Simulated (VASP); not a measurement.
The system is Ga2SnO.

```
Ga Sn O
1.0
     4.00388    0.00293    0.05270
     0.00293    4.07598   -0.06495
     0.14119   -0.17399   10.41476
Ga Sn O
4 2 2
Direct
  0.02034 0.49589 0.58228
  0.51332 0.01483 0.41208
  0.50060 0.99591 0.90302
  0.94753 0.44406 0.10836
  0.01081 0.48522 0.85006
  0.45829 0.98640 0.15665
  0.02304 0.99472 0.49148
  0.46962 0.48457 0.50260
```

The cell was built by a generator and needn't be a form met in nature.

- Program: VASP 6.6.1
- Task: relaxation of cell and atoms
- Functional: PBE
- Potentials or basis: VASP PAW PBE potentials, release 64 (Ga_d, Sn_d, O)
- Cutoff: 520 eV
- k mesh: 6 × 6 × 3
- Occupations: gaussian, width 0.15 eV
- Spin: no spin polarisation

At the start: pressure -4.3 GPa; volume 21.24 Å³/atom.

**Question.** Where does the relaxation end?

**Answer.** Over 30 steps the energy falls by 108.0 meV/atom and the volume is 19.46 Å³/atom (-8.3 %); space group P1 (No. 1, to 0.05 Å).

Step by step:
```tsv
step	energy change (eV)	largest force (eV/Å)	pressure (GPa)	volume (Å³)
1	0.0000	1.3578	-4.25	169.89
2	-0.6157	1.0755	0.51	156.29
3	-0.6344	1.0669	1.88	153.82
4	-0.8085	0.3544	0.63	154.98
5	-0.8173	0.4018	0.32	155.32
6	-0.8465	0.2684	-0.27	156.32
7	-0.8482	0.2821	-0.20	156.59
8	-0.8482	0.2981	-0.67	156.70
9	-0.8564	0.1198	0.33	155.08
10	-0.8566	0.1066	0.13	155.34
11	-0.8566	0.0952	0.20	155.29
12	-0.8566	0.1033	-0.01	155.31
13	-0.8589	0.0614	0.20	155.31
14	-0.8593	0.0607	0.19	155.31
15	-0.8606	0.0480	-0.35	155.95
16	-0.8605	0.0630	0.06	155.86
17	-0.8605	0.0460	-0.21	155.92
18	-0.8614	0.0398	-0.08	155.88
19	-0.8616	0.0392	-0.15	155.87
20	-0.8618	0.0429	-0.10	155.85
21	-0.8621	0.0605	-0.07	155.82
22	-0.8627	0.0370	-0.07	155.59
23	-0.8627	0.0448	0.13	155.52
24	-0.8627	0.0398	0.04	155.56
25	-0.8627	0.0385	0.21	155.54
26	-0.8627	0.0407	0.10	155.55
27	-0.8631	0.0369	0.04	155.65
28	-0.8632	0.0405	0.06	155.69
29	-0.8633	0.0413	-0.05	155.78
30	-0.8638	0.0273	-0.04	155.71
```

Final structure:
```
CELL_PARAMETERS angstrom
3.87108 -0.00001 -0.00243
0.00121 3.87126 -0.00396
-0.01342 0.00008 10.39040
ATOMIC_POSITIONS crystal
Ga 0.00125 0.49483 0.57735
Ga 0.50199 0.99566 0.42396
Ga 0.51140 0.99289 0.89182
Ga 0.95856 0.46847 0.10994
Sn 0.01179 0.49323 0.83584
Sn 0.45727 0.96817 0.16601
O 0.00028 0.99390 0.50093
O 0.50102 0.49446 0.50069
```

The PBE cell relaxation behind this (8 atoms in its input) took 8.2 min (wall time) on 4 MPI ranks of Intel Xeon 6975P-C (Granite Rapids). Command: `mpirun -np 4 vasp_std > vasp.out`. The host was shared with other jobs.

Follow-up:

The output of the VASP run above holds a warning:

```
You have a (more or less) 'small supercell' and for smaller cells
it is recommended to use the reciprocal-space projection scheme!
The real-space optimization is not efficient for small cells and it
is also less accurate ...
Therefore, set LREAL=.FALSE. in the INCAR file.
```

LREAL = Auto evaluates the projectors on a real-space grid. That approximation is meant to save time in large cells, and LREAL = .FALSE. avoids its error.

So the calculation was run again with this line in the INCAR, and nothing else changed:

```
LREAL = .FALSE.
```

The warning no longer appears.

|  | first run | second run |
| --- | --- | --- |
| relaxed volume per atom (Å³) | 19.46 | 19.50 |
| relaxed length of the first cell vector (Å) | 3.871 | 3.875 |
| relaxed length of the second cell vector (Å) | 3.871 | 3.870 |

Here the values hardly move, which could only be known by checking.

Both runs used VASP 6.6.1, the later one in a build with local bug fixes. The second took 45 min on one core of an Intel Xeon Platinum 8375C, on a shared host.
